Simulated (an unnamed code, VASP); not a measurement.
**MgO: VASP beside the unnamed code**

Contents of INCAR:

```
ALGO = Normal ; EDIFF = 1E-6
ENCUT = 600 ; GGA_COMPAT = F
ISIF = 2 ; ISMEAR = 0
LASPH = T ; LCHARG = F
LREAL = F ; LWAVE = F
NBANDS = 15 ; NELM = 120
PREC = Accurate ; SIGMA = 0.05
```

Contents of KPOINTS:

```
k-points
0
Gamma
  9 9 8
```

The input POSCAR:

```
MgO
1.0
    2.8498802763      0.0000000000      0.0000000000
   -1.4249401382      2.4680687170      0.0000000000
    0.0000000000      0.0000000000      2.5992896000
Mg O
1 1
Direct
    0.0000000000      0.0000000000      0.0000000000
    0.3333333333      0.6666666667      0.5000000000
```

Input for the unnamed code:

```yaml
crystal:
  lattice:
    - [2.8498802763, 0.0, 0.0]
    - [-1.4249401382, 2.468068717, 0.0]
    - [0.0, 0.0, 2.5992896]
  atoms:
    - { symbol: Mg, position: [0.0, 0.0, 0.0] }
    - { symbol: O, position: [0.3333333333, 0.6666666667, 0.5] }
basis:
  ecutwfc: 420
kpoints:
  mp_grid: { grid: [9, 9, 8] }
hamiltonian:
  xc: lda
scf:
  occupations: { method: gaussian, width: 0.05 }
output:
  forces: true
  stress: true
  eigenvalues: true
```

Change from the starting cell: strain -0.030 along x and y, -0.030 along z, atoms carried along.

Alike in both runs: task single point; functional LDA; k mesh 9 × 9 × 8; occupations gaussian, width 0.05 eV; no spin polarisation.

|  | VASP | unnamed code |
| --- | --- | --- |
| version | VASP 6.6.1 | unnamed code |
| potentials or method | VASP PAW LDA potentials, release 64 (Mg_sv, O), cutoff 600 eV | scalar-relativistic, plane waves, PAW |
| valence electrons in the cell | 16 | 16 |

```tsv
	VASP	unnamed code	unnamed code less VASP
gap on the k mesh at the Fermi level (eV)	3.69	3.66	-0.025
least direct gap on the mesh (eV)	4.11	4.08	-0.024
```

LDA's correlation is that of Perdew and Zunger in VASP and of Perdew and Wang (1992) in the unnamed code.

Noted on VASP's run: the cutoff is short for stress, so the pressure is rough.

A second look at the settings:

There is a fault in the input of the VASP run above. ENCUT = 600 eV leaves little margin over the default cutoff (ENMAX) of the Mg_sv potential. An incomplete basis shows most in the stress, where it acts as a false pressure (Pulay stress), and so also in a relaxed cell. The usual choice for stresses is about 1.3 times the largest ENMAX.

So the calculation was run again with this line in the INCAR, all else as before:

```
ENCUT = 650
```

|  | first run | second run |
| --- | --- | --- |
| pressure (GPa) | 4.37 | 3.99 |
| gap on the k mesh (eV) | 3.69 | 3.68 |

With the change the pressure falls by 0.38 GPa. As far as this setting goes, the second run's values are the better ones. The other settings and the input cell are as before, and weren't tested.

Both runs used VASP 6.6.1, the later one in a build with local bug fixes that don't change this comparison.

Launch command of the VASP run:

```sh
cat potpaw_LDA.64/Mg_sv/POTCAR potpaw_LDA.64/O/POTCAR > POTCAR
mpirun -np 1 vasp_std > vasp.out
```
